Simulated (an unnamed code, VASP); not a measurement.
# Cross-check of GeF2 between VASP and the unnamed code, part 2 of 3

Wanted: the spread between two codes on one cell, functional and k mesh. The cell is taken from a series of runs on this material, whose earlier steps may have relaxed, scaled, displaced or heated it; both programs get it as it stands.

VASP 6.6.1 and the unnamed code.

So far: The starting structure; VASP: zone-centre phonons, PBE, pair 1.

## Step 3: unnamed code: zone-centre phonons, PBE, pair 1

Level of this step: the unnamed code beside VASP: Kohn-Sham DFT, plane waves, PBE (unnamed code).

The unnamed code runs on its PAW soft_1 files.

The same cell, functional and mesh now go to the unnamed code, which takes its cutoff from its data sets.

File input.yaml:

```yaml
crystal:
  lattice:
    - [3.5572494882, 0.0, 0.0]
    - [-1.7786247441, 3.0806684244, 0.0]
    - [0.0, 0.0, 27.6]
  atoms:
    - { symbol: Ge, position: [0.0, 0.0, 0.3623188406] }
    - { symbol: F, position: [0.3333333333, 0.6666666667, 0.3986145097] }
    - { symbol: F, position: [0.6666666667, 0.3333333333, 0.3260231715] }
  periodic: [true, true, false]
kpoints:
  mp_grid: { grid: [9, 9, 1] }
hamiltonian:
  xc: pbe
  pseudopotentials: { kind: paw, paw: { folder: soft_1 } }
scf:
  occupations: { method: fixed }
output:
  eigenvalues: true
phonons:
  method: dfpt
```

Started as:

```
$ dft run input.yaml --threads 4 --pin off --max-ram 16384MiB --backend cpu --events-out ev --progress --plain --runs-dir out
```

Numbers of over 12 decimals in the logs are rounded to 6 here.

Output:

```text
Warning: crystal.symmetry: narrowed to the stabiliser of the run's FFT grids — unitary ops 12 → 6. A phonons.method: dfpt run fills in the rows of the dynamical matrix that it does not solve by its symmetry operations, which is exact only for operations that map its FFT grids onto themselves: filled in by any other, the frequencies could depend on the order in which like atoms are typed, or, by more than the grids' own error, on where the crystal sits among the grids' points. Excluded: 6 operations. The run can therefore solve more perturbations, solve them on more k-points, or both, and cost more. [rest of the remark cut]
Engine: dft, aarch64-unknown-linux-gnu
Pseudopotentials: kind: paw
Pseudopotential: Ge, paw, valence charge 14, recommended cutoff 420 eV (normal), soft_1/Ge.paw
Pseudopotential: F, paw, valence charge 7, recommended cutoff 420 eV (normal), soft_1/F.paw
Functional definition: PBE
  parameter kappa = 0.804
  parameter beta = 0.066725
  exchange = pbe_x(kappa = kappa, mu = beta*pi^2/3)
  correlation = pbe_c(beta = beta)
Crystal: 3 atoms, lattice volume = 302.460 Å³
Basis set: ecut = 420 eV, 5847 PW (Γ), exchange–correlation on 48×48×384 points (8 copies of the dense FFT grid, shifted against one another)
Bands: 18, of which v1, the nominal top of the filled ones, is band 14 counted from 1 (13 counted from 0)
Symmetry: 12 space group operations
k-points: 25 of 81 (irreducible under 2 space group operations, time reversal used)
Non-local potential: Ge, projectors of the file, l = 0: 2, l = 1: 2, l = 2: 3, l = 3: 1
Non-local potential: F, projectors of the file, l = 0: 2, l = 1: 2, l = 2: 1
PAW form: soft (Blöchl's): semilocal exchange-correlation on the pseudo side does not see the compensation charge
PAW one-centre angular grid: Ge, 590 points (default); XC on 64 Gauss nodes
PAW one-centre angular grid: F, 110 points (default); XC on 64 Gauss nodes
Initial density: superposition of atomic densities (neutral atoms: chi_scale 0, normalization atom)
Initial wavefunctions: pseudopotential atomic-orbital guess
Functional: x = pbe(κ = 0.804, μ = 0.219515), c = pbe(β = 0.066725)
SCF iter   1: F=—  HF=-5913.443129 eV  |F-HF|=—  |Δ(HF+E_count)|=         —  Δρ=4.41e-2  dr2=5.88e0  ethr=3.10e-3  ⟨swp⟩=4.9  Hψ=1937  notcnv=0  defer=48
preconditioner: auto → none  [insulator: Δε(μ)=3.769 eV  Ē_g=20.199 eV  n_scr=16 (ndim 8)  ℏωp=11.3 eV  f_vac=0.816  ε∞_Penn≈1.3]
SCF iter   2: F=—  HF=-5912.319119 eV  |F-HF|=—  |Δ(HF+E_count)|=    1.12e0  Δρ=3.83e-2  dr2=2.32e0  ethr=3.10e-3  ⟨swp⟩=4.0  Hψ=1193  notcnv=0  defer=49
SCF iter   3: F=—  HF=-5911.738775 eV  |F-HF|=—  |Δ(HF+E_count)|=   5.80e-1  Δρ=5.75e-3  dr2=9.32e-2  ethr=3.10e-3  ⟨swp⟩=2.8  Hψ=1020  notcnv=0  defer=45
SCF iter   4: F=—  HF=-5911.728239 eV  |F-HF|=—  |Δ(HF+E_count)|=   1.05e-2  Δρ=3.11e-3  dr2=2.49e-2  ethr=3.33e-4  ⟨swp⟩=4.3  Hψ=1118  notcnv=0  defer=48
SCF iter   5: F=—  HF=-5911.721765 eV  |F-HF|=—  |Δ(HF+E_count)|=   6.47e-3  Δρ=7.15e-4  dr2=1.14e-3  ethr=8.90e-5  ⟨swp⟩=2.3  Hψ=668  notcnv=0  defer=48
SCF iter   6: F=—  HF=-5911.721630 eV  |F-HF|=—  |Δ(HF+E_count)|=   1.35e-4  Δρ=2.79e-4  dr2=1.96e-4  ethr=4.05e-6  ⟨swp⟩=2.9  Hψ=836  notcnv=0  defer=48
SCF iter   7: F=—  HF=-5911.721587 eV  |F-HF|=—  |Δ(HF+E_count)|=   4.36e-5  Δρ=8.55e-5  dr2=2.08e-5  ethr=7.00e-7  ⟨swp⟩=2.8  Hψ=733  notcnv=0  defer=46
SCF iter   8: F=—  HF=-5911.721584 eV  |F-HF|=—  |Δ(HF+E_count)|=   3.19e-6  Δρ=9.40e-6  dr2=2.50e-7  ethr=7.41e-8  ⟨swp⟩=2.2  Hψ=684  notcnv=0  defer=45
SCF iter   9: F=—  HF=-5911.721637 eV  |F-HF|=—  |Δ(HF+E_count)|=   5.38e-5  Δρ=2.94e-6  dr2=1.42e-8  ethr=8.93e-10  ⟨swp⟩=2.4  Hψ=828  notcnv=0  defer=43
SCF iter  10: F=—  HF=-5911.721637 eV  |F-HF|=—  |Δ(HF+E_count)|=   4.08e-9  Δρ=4.49e-7  dr2=3.93e-10  ethr=5.08e-11  ⟨swp⟩=2.6  Hψ=844  notcnv=0  defer=43
SCF iter  11: F=-5911.721637 eV  HF=-5911.721637 eV  |F-HF|=6.73e-11  |Δ(HF+E_count)|=   1.22e-9  Δρ=7.31e-8  dr2=8.81e-12  ethr=1.00e-12  ⟨swp⟩=16.0  Hψ=3770  notcnv=0
SCF 1 converged in 11 iterations: F = -5911.721637 eV  dr2 = 8.81e-12
  greatest PAW one-centre occupation: 0.999 electrons in one spin orbital (limit 2), on the Ge atom at site 0 (counted from 0), in its partial waves of l = 2
DFPT response loops at Γ: preconditioner auto → none (the input reference at scf.mixing.eps_inf says where Resta's filter doesn't serve); β = 0.50; Broyden in place of MSR1
SCF converged after 11 iterations
Free energy (F): -5911.721637 eV
Harris-Foulkes:  -5911.721637 eV  (|F-HF|=6.73e-11)
Internal energy: -5911.721637 eV  (E = F + TS)
E sigma→0 (E₀):  -5911.721637 eV
Fermi energy:    -6.887301 eV
--- Per-component energies (eV) ---
  E_band       = -569.746952
  E_kinetic    = 483.004139
  E_local      = -41782.757429  (includes V_loc(G=0)·N_el)
  E_nonlocal   = 382.813672
  E_hartree    = 20512.482392
  E_xc         = -225.823901
  E_vxc        = -262.013634  (∫ρ·V_xc dr)
  E_paw        = -2411.001536  (= ΣΔE_a)
  E_vpaw       = -415.759945  (= ΣTr[D̂ρ^β])
  E_aug_tail   = 0.001423  (compensation charges beyond the density's cutoff)
  E_ewald      = 17129.559603
  E_smearing   = -0.000000  (= −TS)
  E_closure    = 0.000000  (closes the sum)
  Σ components = -5911.721637   (vs F -5911.721637, Δ=0.00e0)
--- Band table (eV; the first three rows and the last of 25) ---
  k-point 0: bands = [... 10 lower, -10.2899, -10.2899, -9.6835, -8.8230, -4.2139, -0.4259, -0.4259, -0.3894]
  k-point 1: bands = [... 10 lower, -10.2442, -10.1457, -9.6297, -8.5360, -3.9739, -0.9445 (-0.9445°), -0.3388, -0.0734]
  k-point 2: bands = [... 10 lower, -10.2506, -10.0478, -9.5964, -7.9743, -3.4208, -1.5620, -0.1305, 0.4676]
  k-point 24: bands = [... 10 lower, -10.4428, -9.9041, -9.6118, -7.2354, -2.3668, -1.9185, -0.2242, 1.8290]
  ° read free of the cell's end (the report's vacuum.weakly_bound_levels)
--- Phonons (Γ-DFPT): 6 representative perturbations + reference, on 25 of 81 k-points (Σ response iterations 25) ---
  ASR residual: 1.217e-4 → 0.000e0 eV/Å²; symmetrization residual: 1.249e-5 eV/Å²
  The last average, over the group as it would stand without the narrowing to the FFT grids, took up to 2.742e-7 eV/Å² of the zone centre's force constants
  ASR residual per site (eV/Å²): 2.82e-5 1.22e-4 1.19e-4
  Γ frequencies (cm⁻¹): -158.09 -158.09 0.00 0.00 0.00 212.15 212.15 261.53 293.91
  non-analytic LO–TO correction: not included (Born effective charges unavailable; polar crystals: no LO–TO splitting at Γ)
```

Run time: 22 s. Hardware: 4 threads of Arm Neoverse V1, shared host; peak memory 0.91 GiB.

In the SCF lines HF is the Harris–Foulkes energy and dr2 the Hartree energy of the density residual, in eV; the loop may stop once dr2 is under the threshold and the program's other checks hold. Hψ counts applications of the Hamiltonian.

## Step 4: Differences

Known differences besides the potentials themselves: fixed occupations in the unnamed code, narrow Gaussian smearing in VASP; the unnamed code cuts the interaction across the vacuum, VASP repeats the sheet with a dipole correction (LDIPOL); the cutoff is 420 eV in the unnamed code and 600 eV in VASP. Total energies have different zeros and are not compared.

The two programs side by side:

```tsv
quantity	unnamed code	VASP	difference
frequency 3 of the sorted lists (cm⁻¹)	0.0	-133.1	+133.1
```

That frequency is where the two lists differ most. Here are all the zone-centre modes by rising frequency (cm⁻¹; imaginary ones negative). Three are rigid translations and should lie at zero:

```tsv
program	modes
unnamed code	-158.1, -158.1, 0.0, 0.0, 0.0, 212.2, 212.2, 261.5, 293.9
VASP	-151.2, -151.2, -133.1, 0.3, 0.3, 214.6, 214.6, 264.9, 370.2
```

Not compared: the zone-centre modes one by one (VASP has an acoustic mode far from zero). Where the cell holds vacuum, a pressure given here is an average over it and none of the material.

## Step 5: VASP: zone-centre phonons, PBE, pair 2

Second derivatives magnify differences that forces hide, and they need a tight electronic threshold.

File INCAR:

```
SYSTEM = GeF2
PREC = Accurate
ENCUT = 600
EDIFF = 1E-08
NELM = 120
ISMEAR = 0
SIGMA = 0.01
LREAL = .FALSE.
ALGO = Normal
GGA = PE
NBANDS = 20
LORBIT = 11
LWAVE = .FALSE.
LCHARG = .FALSE.
ISIF = 2
LDIPOL = .TRUE.
IDIPOL = 3
DIPOL = 0.5 0.5 0.362
LVHAR = .TRUE.
IBRION = 8
LASPH = .TRUE.
GGA_COMPAT = .FALSE.
EFERMI = MIDGAP
NELMDL = -8
KPAR = 2
```

File POSCAR:

```
GeF2
1.0
    3.5213176752      0.0000000000      0.0000000000
   -1.7606588376      3.1117862873      0.0000000000
    0.0000000000      0.0000000000     27.6000000000
Ge F
1 2
Direct
    0.0000000000      0.0000000000      0.3623188406
    0.3325787530      0.6651575059      0.3986235796
    0.6674212471      0.3348424941      0.3260141016
```

File KPOINTS:

```
Automatic mesh
0
Gamma
9 9 1
0 0 0
```

The projector-augmented-wave data sets are Ge_d and F (PBE family, release 64).

Started as:

```
$ mpirun -np 2 vasp_std
```

Output:

```text
[... set-up lines as in an earlier step ...]
 entering main loop
       N       E                     dE             d eps       ncg     rms          rms(c)
DAV:   1     0.285269119758E+03    0.28527E+03   -0.12932E+04  1068   0.143E+03
DAV:   2     0.332216806673E+02   -0.25205E+03   -0.24342E+03  1404   0.322E+02
DAV:   3    -0.141214356611E+02   -0.47343E+02   -0.46778E+02  1364   0.156E+02
DAV:   4    -0.154425567084E+02   -0.13211E+01   -0.13176E+01  1328   0.335E+01
[...]
DAV:  23    -0.137222454370E+02   -0.42758E-06   -0.68055E-09   884   0.312E-04    0.313E-05
DAV:  24    -0.137222454789E+02   -0.41859E-07   -0.23061E-10  1060   0.357E-04    0.835E-06
DAV:  25    -0.137222454861E+02   -0.72491E-08    0.10368E-10   808   0.890E-05
   1 F= -.13722245E+02 E0= -.13722245E+02  d E =0.000000E+00
 Linear response reoptimize wavefunctions to high precision
DAV:   1    -0.137222454982E+02   -0.12068E-07    0.11682E-10   960   0.519E-05
DAV:   2    -0.137222454980E+02    0.15825E-09    0.13154E-10   796   0.176E-05
[...]
RMM:  13    -0.532295457034E+00    0.64647E-07    0.39965E-09  2070   0.729E-05    0.457E-06
RMM:  14    -0.532295501024E+00   -0.43990E-07    0.10808E-09  2034   0.353E-05    0.140E-06
RMM:  15    -0.532295504287E+00   -0.32629E-08    0.66257E-09  1987   0.147E-05    0.841E-07
 first order change of Fermi-energy   0.62736E-01
 force on displaced ion       2 direction 2 :   0.000  -0.974   0.097
 Linear response progress:
  Degree of freedom:   6/  6
       N       E                     dE             d eps       ncg     rms          rms(c)
RMM:   1    -0.573395551029E+00   -0.57340E+00    0.47659E-01  2183   0.443E+00
RMM:   2    -0.551757216446E+00    0.21638E-01   -0.14789E-02  1905   0.975E-01    0.141E-01
RMM:   3    -0.552239078168E+00   -0.48186E-03   -0.17782E-03  1900   0.336E-01    0.723E-02
RMM:   4    -0.552530518501E+00   -0.29144E-03   -0.47537E-04  1991   0.164E-01    0.315E-02
[...]
RMM:  22    -0.553273703957E+00   -0.47900E-07    0.60380E-09  1905   0.124E-05    0.227E-07
RMM:  23    -0.553273714124E+00   -0.10167E-07   -0.56293E-10  1996   0.514E-06    0.145E-07
RMM:  24    -0.553273722089E+00   -0.79652E-08   -0.22141E-09  1831   0.383E-06    0.796E-08
 first order change of Fermi-energy  -0.20427E+01
 force on displaced ion       2 direction 3 :   0.000   0.148  -6.810
 Linear response finished
```

Hardware: 2 MPI ranks of Intel Xeon 6975P-C (Granite Rapids), shared host.

Parts of OUTCAR (step 5):

```text
  Total        0.4655566      0.1537970     -0.0870120      0.0000000     -0.0039985      0.0000000
  in kB        2.4663746      0.8147689     -0.4609625      0.0000000     -0.0211826      0.0000000
  external PRESSURE =       0.9400604 kB  Pullay stress =       0.0000000 kB

 POSITION                                       TOTAL-FORCE (eV/Angst)
 -----------------------------------------------------------------------------------
      0.00000      0.00000     10.00000        -0.000000      0.000000      0.000000
      0.00000      2.06983     11.00201        -0.000000     -0.002167      0.008101
      1.76066      1.04196      8.99799         0.000000      0.002167     -0.008101
 -----------------------------------------------------------------------------------
    total drift:                               -0.000003     -0.000001      0.000331

[... 2 further parts left out ...]
```

## Step 6: unnamed code: zone-centre phonons, PBE, pair 2

The same cell, functional and mesh now go to the unnamed code, which takes its cutoff from its data sets.

The cell is taken from a series of runs on this material, whose earlier steps may have relaxed, scaled, displaced or heated it; both programs get it as it stands.

input.yaml, the sections that differ from step 3:

```yaml
crystal:
  lattice:
    - [3.5213176752, 0.0, 0.0]
    - [-1.7606588376, 3.1117862873, 0.0]
    - [0.0, 0.0, 27.6]
  atoms:
    - { symbol: Ge, position: [0.0, 0.0, 0.3623188406] }
    - { symbol: F, position: [0.332578753, 0.6651575059, 0.3986235796] }
    - { symbol: F, position: [0.667421247, 0.3348424941, 0.3260141016] }
  periodic: [true, true, false]
# kpoints, hamiltonian, scf, output, phonons: as in step 3
```

Started as:

```
$ dft run input.yaml --threads 4 --pin off --max-ram 16384MiB --backend cpu --events-out ev --progress --plain --runs-dir out
```

Output:

```text
[...]
Crystal: 3 atoms, lattice volume = 302.429 Å³
Basis set: ecut = 420 eV, 5819 PW (Γ), exchange–correlation on 48×48×384 points (8 copies of the dense FFT grid, shifted against one another)
Bands: 18, of which v1, the nominal top of the filled ones, is band 14 counted from 1 (13 counted from 0)
Symmetry: 4 space group operations
[...]
k-point 24: bands = [... 10 lower, -10.4290, -9.8953, -9.6273, -7.2546, -2.3901, -1.9583, -0.1782, 1.8733]
  ° read free of the cell's end (the report's vacuum.weakly_bound_levels)
[...]
ASR residual: 3.096e-5 → 0.000e0 eV/Å²; symmetrization residual: 5.034e-6 eV/Å²
[...]
ASR residual per site (eV/Å²): 2.57e-5 2.91e-5 3.10e-5
  Γ frequencies (cm⁻¹): -160.45 -155.57 0.00 0.00 0.00 208.50 215.51 261.72 293.94
[...]
[key lines of the parts left out:]
SCF converged after 11 iterations
Free energy (F): -5911.720001 eV
Fermi energy:    -6.889000 eV
```

It took 32 s on 4 threads of Arm Neoverse V1, shared host; peak memory 0.91 GiB.

## Step 7: Differences

Both answers:

```tsv
quantity	unnamed code	VASP	difference
frequency 3 of the sorted lists (cm⁻¹)	0.0	-133.1	+133.1
```

That frequency is where the two lists differ most. Here are all the zone-centre modes by rising frequency (cm⁻¹; imaginary ones negative). Three are rigid translations and should lie at zero:

```tsv
program	modes
unnamed code	-160.4, -155.6, 0.0, 0.0, 0.0, 208.5, 215.5, 261.7, 293.9
VASP	-154.5, -148.8, -133.1, 0.3, 1.4, 209.0, 217.5, 264.4, 370.2
```

Not compared: the zone-centre modes one by one (VASP has an acoustic mode far from zero). Where the cell holds vacuum, a pressure given here is an average over it and none of the material.

## Rerun: the dipole correction in a response run

The input of VASP's phonon run in step 5 combines linear response (IBRION = 8) with the dipole correction (LDIPOL). VASP doesn't warn of that, but in this version the combination can spoil the modes that move atoms along the normal. The modes show it: a free slab can be moved in any direction at no cost, so three of them must be zero, yet only two lie within 10 cm⁻¹ of zero.

The rerun leaves the dipole correction out. Changes to INCAR:

```diff
-LDIPOL = .TRUE.
-IDIPOL = 3
-DIPOL = 0.5 0.5 0.362
-LVHAR = .TRUE.
-KPAR = 2
+KPAR = 4
```

KPAR shares the k points among the ranks. The runs side by side:

| run | LDIPOL |
| --- | --- |
| first run | on |
| rerun | off |
| finite displacements | on |

The modes in cm⁻¹, with imaginary ones negative and each column sorted, so that a row need not be the same vibration throughout:

| no. | first run | rerun | finite displacements | unnamed code, unchanged |
| --- | --- | --- | --- | --- |
| 1 | -154.5 | -154.5 | -154.1 | -160.4 |
| 2 | -148.8 | -148.8 | -148.3 | -155.6 |
| 3 | -133.1 | -0.7 | -0.2 | 0.0 |
| 4 | 0.3 | 0.3 | 0.2 | 0.0 |
| 5 | 1.4 | 1.4 | 0.7 | 0.0 |
| 6 | 209.0 | 209.0 | 209.9 | 208.5 |
| 7 | 217.5 | 217.5 | 217.8 | 215.5 |
| 8 | 264.4 | 263.5 | 262.8 | 261.7 |
| 9 | 370.2 | 290.1 | 294.7 | 293.9 |

Finite displacements (IBRION = 6) are an independent check, and do work with the dipole correction. Row by row, the rerun and that check differ by at most 4.6 cm⁻¹. The first run was on 2 MPI ranks of Intel Xeon 6975P-C (Granite Rapids), shared host. The new runs used another build of VASP 6.6.1, on 4 MPI ranks of AMD EPYC (Zen 3) in a virtual machine, shared host.

Other runs of this study shared this setting, and were rerun too (modes are numbered from the lowest):

| run | quantity | first | rerun |
| --- | --- | --- | --- |
| PBE phonon run, first cell vector 3.557 Å | mode 3 (cm⁻¹) | -133.1 | -0.9 |
|  | mode 9 (cm⁻¹) | 370.2 | 290.2 |

Row by row, the first run and the rerun differ most at no. 3 (-133.1 against -0.7 cm⁻¹) and no. 9 (370.2 against 290.1 cm⁻¹). Row by row, the rerun and the unnamed code differ most at no. 1 (-154.5 against -160.4 cm⁻¹) and no. 2 (-148.8 against -155.6 cm⁻¹). These values supersede the first ones. Other numbers and conclusions above still rest on the first settings, and may be off too.

(Part 2 of 3 ends here.)

[Lines on the potential files, build, host, timing and source positions are cut from VASP's logs without a mark.]

[Logs are printed without paths, hosts, clocks, repeated set-up lines and the standing remarks that a program may print on its own settings, such as how far it seeks lower states.]

[Hosts, paths, dates, database ids (printed as entryN), source tags and the programs' standing remarks are cut or masked in the printed files.]

[VASP runs that did not converge can be left out without a line of their own.]
